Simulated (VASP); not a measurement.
# Sb5Se (P4/mmm) in VASP: notebook

The runs below take Sb5Se through single point, relaxation of cell and atoms, with PBE.

Program: VASP 6.6.1. These are calculated values, not measurements. Logs are shortened: lines on timing, memory, paths and dates and some standing lists are left out, and cuts for length are marked.

**1. The cell of the first run**

It takes space group P4/mmm (No. 123, tetragonal). Conventional cell: a = 3.743 Å, b = 3.743 Å, c = 11.244 Å, α = 90.00°, β = 90.00°, γ = 90.00°. Within 4.3 Å of Sb (site symmetry 4mm) lie 13 Sb at 3.24 to 3.93 Å and 1 Se at 3.66 Å. Within 4.2 Å of Sb (site symmetry 4mm) lie 4 Se at 3.20 Å and 10 Sb at 3.24 to 3.83 Å. Sb (site symmetry 4/mmm) has 14 Sb at 3.30 to 3.83 Å within 4.3 Å. Se (site symmetry 4/mmm) has 10 Sb at 3.20 to 3.66 Å and 4 Se at 3.74 Å within 4.2 Å.

The cell was generated, and may not be a known phase.

**2. Single point, PBE**

Input file INCAR:

```
SYSTEM = Sb5Se
PREC = Accurate
ENCUT = 520
EDIFF = 1E-6
ISMEAR = 0
SIGMA = 0.1
LREAL = .FALSE.
LASPH = .TRUE.
NELM = 100
ALGO = Normal
ISIF = 2
LWAVE = .FALSE.
LCHARG = .FALSE.
GGA = PE
NBANDS = 24
```

Input file KPOINTS:

```
regular mesh
0
G
  10 10 4
  0 0 0
```

Input file POSCAR:

```
Sb5Se
1.0
    3.7425028766      0.0000000000      0.0000000000
    0.0000000000      3.7425028766      0.0000000000
    0.0000000000      0.0000000000     11.2441834608
Sb Se
5 1
Direct
    0.5000000000      0.5000000000      0.3251699812
    0.5000000000      0.5000000000      0.6748300188
    0.0000000000      0.0000000000      0.1594617448
    0.0000000000      0.0000000000      0.8405382552
    0.0000000000      0.0000000000      0.5000000000
    0.5000000000      0.5000000000      0.0000000000
```

Potentials or basis: VASP PAW PBE potentials, release 64 (Sb, Se).

Run with:

```sh
$ cat potpaw_PBE.64/Sb/POTCAR potpaw_PBE.64/Se/POTCAR > POTCAR
$ mpirun -np 1 vasp_std > vasp.out
```

OUTCAR:

```text
SYSTEM = Sb5Se
   PREC = Accurate
   ENCUT = 520
   EDIFF = 1E-6
   ISMEAR = 0
   LREAL = .FALSE.
   LASPH = .TRUE.
   NELM = 100
   ISIF = 2
   GGA = PE

 ion  position               nearest neighbor table
   1  0.500  0.500  0.325-   3 3.24   3 3.24   3 3.24   3 3.24   5 3.30   5 3.30   5 3.30   5 3.30

   2  0.500  0.500  0.675-   4 3.24   4 3.24   4 3.24   4 3.24   5 3.30   5 3.30   5 3.30   5 3.30

   3  0.000  0.000  0.159-   6 3.20   6 3.20   6 3.20   6 3.20   1 3.24   1 3.24   1 3.24   1 3.24
                             4 3.59
   4  0.000  0.000  0.841-   6 3.20   6 3.20   6 3.20   6 3.20   2 3.24   2 3.24   2 3.24   2 3.24
                             3 3.59
   5  0.000  0.000  0.500-   1 3.30   2 3.30   1 3.30   2 3.30   1 3.30   2 3.30   1 3.30   2 3.30

   6  0.500  0.500  0.000-   3 3.20   4 3.20   3 3.20   4 3.20   3 3.20   4 3.20   3 3.20   4 3.20

  LATTYP: Found a simple tetragonal cell.
 ALAT       =     3.7425028766
 C/A-ratio  =     3.0044555292

  Lattice vectors:

 A1 = (   3.7425028766,   0.0000000000,   0.0000000000)
 A2 = (   0.0000000000,   3.7425028766,   0.0000000000)
 A3 = (   0.0000000000,   0.0000000000,  11.2441834608)

Analysis of symmetry for initial positions (statically):
=====================================================================
 Subroutine PRICEL returns:
 Original cell was already a primitive cell.

 Routine SETGRP: Setting up the symmetry group for a
 simple tetragonal supercell.

 Subroutine GETGRP returns: Found 16 space group operations
 (whereof 16 operations were pure point group operations)
 out of a pool of 16 trial point group operations.

The static configuration has the point symmetry D_4h.

Analysis of symmetry for dynamics (positions and initial velocities):
=====================================================================
 Subroutine PRICEL returns:
 Original cell was already a primitive cell.

 Routine SETGRP: Setting up the symmetry group for a
 simple tetragonal supercell.

 Subroutine GETGRP returns: Found 16 space group operations
 (whereof 16 operations were pure point group operations)
 out of a pool of 16 trial point group operations.

The dynamic configuration has the point symmetry D_4h.

 Subroutine INISYM returns: Found 16 space group operations
 (whereof 16 operations are pure point group operations),
 and found     1 'primitive' translations

----------------------------------------------------------------------------------------

                                     Primitive cell

  volume of cell :     157.4897

  direct lattice vectors                    reciprocal lattice vectors
     3.742502877  0.000000000  0.000000000     0.267200863  0.000000000  0.000000000
     0.000000000  3.742502877  0.000000000     0.000000000  0.267200863  0.000000000
     0.000000000  0.000000000 11.244183461     0.000000000  0.000000000  0.088934871

  length of vectors
     3.742502877  3.742502877 11.244183461     0.267200863  0.267200863  0.088934871

  position of ions in fractional coordinates (direct lattice)
     0.500000000  0.500000000  0.325169981
     0.500000000  0.500000000  0.674830019
     0.000000000  0.000000000  0.159461745
     0.000000000  0.000000000  0.840538255
     0.000000000  0.000000000  0.500000000
     0.500000000  0.500000000  0.000000000

  ion indices of the primitive-cell ions
   primitive index   ion index
                 1           1
                 2           2
                 3           3
                 4           4
                 5           5
                 6           6

----------------------------------------------------------------------------------------

 KPOINTS: regular mesh

Automatic generation of k-mesh.
 Grid dimensions read from file:
 generate k-points for:   10   10    4

 Generating k-lattice:

  Cartesian coordinates                     Fractional coordinates (reciprocal lattice)
     0.026720086  0.000000000  0.000000000     0.100000000  0.000000000  0.000000000
[... 61 lines left out ...]
     23      11.6224      0.00000
     24      11.8934      0.00000

 k-point     4 :       0.3000    0.0000    0.0000
  band No.  band energies     occupation
      1      -5.4801      2.00000
      2      -3.5404      2.00000
      3      -3.0091      2.00000
      4      -1.5375      2.00000
      5      -0.2833      2.00000
      6      -0.2041      2.00000
[... 16 lines left out ...]
     23      11.6857      0.00000
     24      11.8780      0.00000

 k-point     5 :       0.4000    0.0000    0.0000
  band No.  band energies     occupation
      1      -5.1623      2.00000
      2      -2.9372      2.00000
      3      -2.3239      2.00000
      4      -1.7099      2.00000
      5      -1.0334      2.00000
      6      -0.7242      2.00000
[... 16 lines left out ...]
     23      11.4771      0.00000
     24      11.5349      0.00000

 k-point     6 :       0.5000    0.0000    0.0000
  band No.  band energies     occupation
      1      -5.0170      2.00000
      2      -2.4420      2.00000
      3      -1.9681      2.00000
      4      -1.5172      2.00000
      5      -1.5083      2.00000
      6      -1.4669      2.00000
[... 16 lines left out ...]
     23      10.9733      0.00000
     24      11.1177      0.00000
[... 379 lines left out ...]
 k-point    21 :       0.5000    0.5000    0.0000
  band No.  band energies     occupation
      1      -4.4946      2.00000
      2      -0.9499      2.00000
      3      -0.5454      2.00000
      4      -0.2449      2.00000
      5      -0.2269      2.00000
      6      -0.2220      2.00000
[... 16 lines left out ...]
     23      11.2227      0.00000
     24      11.2227      0.00000

 k-point    22 :       0.0000    0.0000    0.2500
  band No.  band energies     occupation
      1      -6.0781      2.00000
      2      -4.5576      2.00000
      3      -3.6224      2.00000
      4      -2.0461      2.00000
      5      -0.1223      2.00000
      6       1.4679      2.00000
[... 16 lines left out ...]
     23      11.5269      0.00000
     24      11.6277      0.00000

 k-point    23 :       0.1000    0.0000    0.2500
  band No.  band energies     occupation
      1      -6.0031      2.00000
      2      -4.4545      2.00000
      3      -3.5293      2.00000
      4      -1.9763      2.00000
      5      -0.1305      2.00000
      6       1.2871      2.00000
[... 16 lines left out ...]
     23      11.9026      0.00000
     24      12.0957      0.00000

 k-point    24 :       0.2000    0.0000    0.2500
  band No.  band energies     occupation
      1      -5.7892      2.00000
      2      -4.1473      2.00000
      3      -3.2564      2.00000
      4      -1.7903      2.00000
      5      -0.2278      2.00000
      6       0.7515      2.00000
[... 16 lines left out ...]
     23      11.8801      0.00000
     24      12.1750      0.00000

 [... further k-points ...]
[... 5 lines left out ...]
  --------------------------------------------------------------------------------------
  -------------------------------------------------------------------------------------
  Total       -0.1364899     -0.1364899     -0.1355023      0.0000000      0.0000000     -0.0000000
  in kB       -1.3885412     -1.3885412     -1.3784940      0.0000000      0.0000000     -0.0000000
  external PRESSURE =      -1.3851921 kB  Pullay stress =       0.0000000 kB

 VOLUME and BASIS-vectors are now :
 -----------------------------------------------------------------------------
  energy-cutoff  :      520.00
  volume of cell :      157.49
      direct lattice vectors                 reciprocal lattice vectors
     3.742502877  0.000000000  0.000000000     0.267200863  0.000000000  0.000000000
     0.000000000  3.742502877  0.000000000     0.000000000  0.267200863  0.000000000
     0.000000000  0.000000000 11.244183461     0.000000000  0.000000000  0.088934871

 POSITION                                       TOTAL-FORCE (eV/Angst)
 -----------------------------------------------------------------------------------
      1.87125      1.87125      3.65627        -0.000000      0.000000      0.000547
      1.87125      1.87125      7.58791         0.000000     -0.000000     -0.000547
      0.00000      0.00000      1.79302         0.000000      0.000000     -0.004570
      0.00000      0.00000      9.45117         0.000000      0.000000      0.004570
      0.00000      0.00000      5.62209         0.000000      0.000000      0.000000
      1.87125      1.87125      0.00000         0.000000      0.000000      0.000000
 -----------------------------------------------------------------------------------
    total drift:                               -0.000000      0.000000     -0.000000

  FREE ENERGIE OF THE ION-ELECTRON SYSTEM (eV)
  ---------------------------------------------------
  free  energy   TOTEN  =       -22.9594215490 eV

  energy  without entropy=      -22.9410503977  energy(sigma->0) =      -22.95023597
```

It took 67 s on 1 thread of Intel Xeon 6975P-C (Granite Rapids), shared host; peak memory 0.37 GiB.

Results:

```
Free energy            : -22.9594 eV
Pressure               : -0.1 GPa
Largest force          : 0.005 eV/Å
Band gap on the k mesh : zero (an odd number of electrons rules out a gap without spin polarisation)
```

Forces on the atoms (eV/Å):
```
Sb   0.000  0.000  0.001
Sb   0.000  0.000 -0.001
Sb   0.000  0.000 -0.005
Sb   0.000  0.000  0.005
Sb   0.000  0.000  0.000
Se   0.000  0.000  0.000
```

Caveat: spin-orbit coupling is left out, which moves the levels of the heavy elements; an odd number of electrons without spin polarisation forces a metal; a magnetic or distorted state may lie lower.

**3. Relaxation of cell and atoms, PBE**

This run uses another cell than the first one, of 26.43 Å³/atom.

Input file INCAR:

```
PREC = Accurate
ENCUT = 600
EDIFF = 1E-7
ISMEAR = 0
SIGMA = 0.1
LREAL = False
LASPH = True
NELM = 60
ALGO = Normal
ISIF = 3
LWAVE = False
LCHARG = False
GGA = PE
IBRION = 2
NSW = 90
EDIFFG = -0.04
```

Input file KPOINTS:

```
Automatic mesh
0
Gamma
  6 6 2
```

Input file POSCAR:

```
Sb5Se
1.0
    3.4951918490      0.0000000000      0.0000000000
    0.0000000000      3.4951918490      0.0000000000
    0.0000000000      0.0000000000     12.9810067285
Sb Se
5 1
Direct
    0.5000000000      0.5000000000      0.3238017992
    0.5000000000      0.5000000000      0.6761982008
    0.0000000000      0.0000000000      0.1453041081
    0.0000000000      0.0000000000      0.8546958919
    0.0000000000      0.0000000000      0.5000000000
    0.5000000000      0.5000000000      0.0000000000
```

Potentials or basis: VASP PAW PBE potentials, release 64 (Sb, Se).

Run with:

```sh
$ cat potpaw_PBE.64/Sb/POTCAR potpaw_PBE.64/Se/POTCAR > POTCAR
$ mpirun -np 1 vasp_std > vasp.out
```

It took 9.9 min on 1 thread of Intel Xeon 6975P-C (Granite Rapids), shared host; peak memory 0.33 GiB.

The run converged. Its results:

- Free energy: -22.9208 eV
- Relaxed volume: 26.33 Å³/atom
- Relaxed cell: a = 3.768 Å, b = 3.768 Å, c = 11.123 Å, α = 90.00°, β = 90.00°, γ = 90.00°
- Space group after relaxing (to 0.1 Å): P4/mmm (No. 123)
- Energy gained by relaxing: 44.7 meV/atom
- Ionic steps: 23
- Pressure after relaxing: -0.2 GPa
- Largest force after relaxing: 0.036 eV/Å

Forces on the atoms (eV/Å):
```
Sb   0.000  0.000  0.036
Sb   0.000  0.000 -0.036
Sb   0.000  0.000 -0.009
Sb   0.000  0.000  0.009
Sb   0.000  0.000  0.000
Se   0.000  0.000  0.000
```

Stress tensor (GPa, compression positive):
```
-0.23  0.00  0.00
 0.00 -0.23  0.00
 0.00  0.00 -0.15
```

Step by step:
| step | energy change (eV) | largest force (eV/Å) | pressure (GPa) | volume (Å³) |
| --- | --- | --- | --- | --- |
| 1 | 0.0000 | 0.0538 | -0.19 | 158.58 |
| 2 | -0.0153 | 0.0775 | 0.09 | 157.85 |
| 3 | -0.0312 | 0.1715 | 0.92 | 155.96 |
| 4 | -0.1092 | 0.2913 | 2.68 | 151.80 |
| 5 | -0.1123 | 0.2807 | 2.57 | 151.88 |
| 6 | -0.1248 | 0.2610 | 2.43 | 152.10 |
| 7 | -0.1461 | 0.2990 | 2.21 | 152.50 |
| 8 | -0.1752 | 0.3973 | 1.99 | 153.15 |
| 9 | -0.1208 | 0.4166 | 1.81 | 153.76 |
| 10 | -0.1901 | 0.3895 | 1.91 | 153.46 |
| 11 | -0.2044 | 0.3603 | 1.38 | 154.59 |
| 12 | -0.2210 | 0.3128 | 0.11 | 157.51 |
| 13 | -0.2213 | 0.3091 | -0.04 | 157.86 |
| 14 | -0.2241 | 0.2965 | -0.04 | 157.85 |
| 15 | -0.2319 | 0.2604 | -0.05 | 157.80 |
| 16 | -0.2438 | 0.2022 | -0.07 | 157.71 |
| 17 | -0.2531 | 0.0773 | 0.00 | 157.50 |
| 18 | -0.2588 | 0.0638 | 0.01 | 157.46 |
| 19 | -0.2662 | 0.0764 | 0.10 | 157.30 |
| 20 | -0.2663 | 0.0645 | 0.09 | 157.32 |
| 21 | -0.2677 | 0.0484 | -0.04 | 157.60 |
| 22 | -0.2683 | 0.0322 | -0.25 | 158.05 |
| 23 | -0.2683 | 0.0356 | -0.21 | 157.96 |

Final structure:
```yaml
crystal:
  lattice:
    - [3.76838, 0.00000, 0.00000]
    - [0.00000, 3.76838, 0.00000]
    - [0.00000, 0.00000, 11.12348]
  atoms:
    - { symbol: Sb, position: [0.50000, 0.50000, 0.32436] }
    - { symbol: Sb, position: [0.50000, 0.50000, 0.67564] }
    - { symbol: Sb, position: [0.00000, 0.00000, 0.16188] }
    - { symbol: Sb, position: [0.00000, 0.00000, 0.83812] }
    - { symbol: Sb, position: [0.00000, 0.00000, 0.50000] }
    - { symbol: Se, position: [0.50000, 0.50000, 0.00000] }
```

Levels at points of the mesh, in eV from the Fermi level:
| k point | band 11 | band 12 | band 13 | band 14 | band 15 | band 16 | band 17 | band 18 | band 19 |
| --- | --- | --- | --- | --- | --- | --- | --- | --- | --- |
| (0.00, 0.00, 0.00) | -1.67 | -1.10 | -1.10 | -0.82 | -0.82 | 1.38 | 1.54 | 1.84 | 1.84 |
| (0.50, 0.00, 0.00) | -1.08 | -0.46 | -0.42 | 0.02 | 0.77 | 1.05 | 1.08 | 1.38 | 1.54 |
| (0.50, 0.50, 0.00) | -4.30 | -4.30 | -2.76 | -1.82 | -1.81 | -1.72 | -1.02 | -1.02 | -0.31 |
| (0.00, 0.00, 0.50) | -1.58 | -1.58 | -0.52 | -0.29 | 0.07 | 0.07 | 0.86 | 0.86 | 3.46 |
| (0.50, 0.00, 0.50) | -2.29 | -2.05 | -1.08 | 0.94 | 1.01 | 1.05 | 1.29 | 1.43 | 1.80 |
| (0.50, 0.50, 0.50) | -3.19 | -2.97 | -2.97 | -2.71 | -2.62 | -2.62 | -0.59 | -0.02 | 0.30 |

Caveat: the highest band isn't always empty, so the run may have too few bands; spin-orbit coupling is left out, which moves the levels of the heavy elements.

**4. Relaxation of cell and atoms, PBE**

This run uses another cell than the first one, of the same volume but with other edges.

Input file INCAR:

```
ALGO = Normal
EDIFF = 1E-7
EDIFFG = -0.01
ENCUT = 600
GGA = PE
IBRION = 2
ISIF = 3
ISMEAR = 0
LASPH = T
LCHARG = F
LREAL = F
LWAVE = F
NELM = 80
NSW = 100
PREC = Accurate
SIGMA = 0.1
```

Input file KPOINTS:

```
k-points
0
Gamma
  10 10 4
```

Input file POSCAR:

```
Sb5Se
1.0
    3.6778318589      0.0000000000      0.0000000000
    0.0000000000      3.6778318589      0.0000000000
    0.0000000000      0.0000000000     11.6319851227
Sb Se
5 1
Direct
    0.5000000000      0.5000000000      0.3301902495
    0.5000000000      0.5000000000      0.6698097505
    0.0000000000      0.0000000000      0.1510133050
    0.0000000000      0.0000000000      0.8489866950
    0.0000000000      0.0000000000      0.5000000000
    0.5000000000      0.5000000000      0.0000000000
```

Run with:

```sh
$ cat potpaw_PBE.64/Sb/POTCAR potpaw_PBE.64/Se/POTCAR > POTCAR
$ mpirun -np 1 vasp_std > vasp.out
```

Run time: 12 min. Hardware: 1 thread of Intel Xeon 6975P-C (Granite Rapids), shared host; peak memory 0.45 GiB.

It converged, with:

```
Free energy                           : -22.9569 eV
Relaxed volume                        : 26.20 Å³/atom
Relaxed cell                          : a = 3.741 Å, b = 3.741 Å, c = 11.232 Å, α = 90.00°, β = 90.00°, γ = 90.00°
Space group after relaxing (to 0.1 Å) : P4/mmm (No. 123)
Energy gained by relaxing             : 9.9 meV/atom
Ionic steps                           : 10
Pressure after relaxing               : 0.0 GPa
Largest force after relaxing          : 0.005 eV/Å
```

Forces on the atoms (eV/Å):
```
Sb   0.000  0.000 -0.005
Sb   0.000  0.000  0.005
Sb   0.000  0.000  0.001
Sb   0.000  0.000 -0.001
Sb   0.000  0.000  0.000
Se   0.000  0.000  0.000
```

The path:
```csv
step,energy change (eV),largest force (eV/Å),pressure (GPa),volume (Å³)
1,0.0000,0.2277,-0.05,157.34
2,-0.0137,0.2026,0.00,157.14
3,-0.0452,0.1602,0.19,156.46
4,-0.0201,0.0365,0.91,154.84
5,-0.0506,0.0778,0.45,155.80
6,-0.0519,0.1081,0.36,156.01
7,-0.0545,0.0607,-0.57,158.48
8,-0.0555,0.0756,-0.26,157.63
9,-0.0594,0.0193,-0.06,157.29
10,-0.0596,0.0054,0.00,157.20
```

Final structure:
```
Sb Se
1.0
     3.74098    0.00000    0.00000
     0.00000    3.74098    0.00000
     0.00000    0.00000   11.23240
Sb Se
5 1
Direct
  0.50000 0.50000 0.32501
  0.50000 0.50000 0.67499
  0.00000 0.00000 0.15940
  0.00000 0.00000 0.84060
  0.00000 0.00000 0.50000
  0.50000 0.50000 0.00000
```

Levels at points of the mesh, in eV from the Fermi level:
| k point | band 11 | band 12 | band 13 | band 14 | band 15 | band 16 | band 17 | band 18 | band 19 |
| --- | --- | --- | --- | --- | --- | --- | --- | --- | --- |
| (0.00, 0.00, 0.00) | -1.63 | -1.04 | -1.04 | -0.69 | -0.69 | 1.48 | 1.66 | 1.91 | 1.91 |
| (0.50, 0.00, 0.00) | -1.01 | -0.54 | -0.44 | -0.05 | 0.87 | 0.88 | 1.21 | 1.53 | 1.58 |
| (0.50, 0.50, 0.00) | -4.35 | -4.35 | -2.72 | -1.87 | -1.79 | -1.71 | -1.05 | -1.05 | -0.46 |
| (0.00, 0.00, 0.50) | -1.48 | -1.48 | -0.40 | -0.20 | 0.18 | 0.18 | 0.89 | 0.89 | 3.40 |
| (0.50, 0.00, 0.50) | -2.41 | -2.15 | -1.01 | 1.03 | 1.16 | 1.16 | 1.35 | 1.42 | 1.78 |
| (0.50, 0.50, 0.50) | -3.13 | -2.99 | -2.99 | -2.69 | -2.68 | -2.68 | -0.62 | -0.02 | 0.15 |

Caveat: the highest band isn't always empty, so the run may have too few bands; spin-orbit coupling is left out, which moves the levels of the heavy elements.

**5. The runs side by side**

```tsv
task	cell	k mesh	cutoff (eV)	pressure (GPa)	relaxed volume (Å³/atom)	largest force (eV/Å)
single point	a = 3.743, b = 3.743, c = 11.244 Å, 6 atoms, atomic positions A	10 × 10 × 4	520	-0.1	-	-
relaxation of cell and atoms	relaxed from a = 3.495, b = 3.495, c = 12.981 Å, 6 atoms, atomic positions B	6 × 6 × 2	600	-0.2	26.33	0.04
relaxation of cell and atoms	relaxed from a = 3.678, b = 3.678, c = 11.632 Å, 6 atoms, atomic positions C	10 × 10 × 4	600	0.0	26.20	0.01
```

Alike in all rows: level PBE; potentials or basis VASP PAW PBE potentials, release 64 (Sb, Se); no spin polarisation; smearing gaussian 0.1 eV.

Caveats: spin-orbit coupling is left out, which moves the levels of the heavy elements; the highest band isn't always empty, so the run may have too few bands (at least some runs); an odd number of electrons without spin polarisation forces a metal (at least some runs); a magnetic or distorted state may lie lower (at least some runs).

Absolute energies hang on the potentials; compare differences alone.

A second look at the settings:

The output of some of the VASP runs behind these results holds a warning:

```
Your highest band is occupied at some k-points! Unless you are
performing a calculation for an insulator or semiconductor, without
unoccupied bands, you have included TOO FEW BANDS!! Please increase
the parameter NBANDS in file INCAR to ensure that the highest band
is unoccupied at all k-points. It is always recommended to include
a few unoccupied bands to accelerate the convergence of
molecular-dynamics runs (even for insulators or semiconductors),
since the presence of unoccupied bands improves wavefunction
prediction and helps to suppress 'band-crossings'.
```

With so few bands the highest one wasn't always empty. A run without an empty band can't tell whether further states should be occupied, and if they should, its results are off.

Each run in the table below was done again with the change shown and all else as before. The warning no longer appears. No other runs are compared here.

| run | change | quantity | first run | second run |
| --- | --- | --- | --- | --- |
| Sb5Se, PBE, 6×6×2 mesh | NBANDS default → 27 | energy per atom, σ → 0 (eV) | -3.8195 | -3.8269 |
| Sb5Se, PBE, 10×10×4 mesh | NBANDS default → 27 | energy per atom, σ → 0 (eV) | -3.8247 | -3.8251 |

As far as this setting goes, the second runs' values are the better ones. But at least one second run ends far from its input cell, whose plane waves it kept, so it should be relaxed again from there. The other settings and the input cells are as before, and weren't tested. What the text above works out from the first values needs another look.

All runs used VASP 6.6.1, the later ones in a build with local bug fixes. The second runs took 15 min to 24 min each on one core of an Intel Xeon, on a shared host.
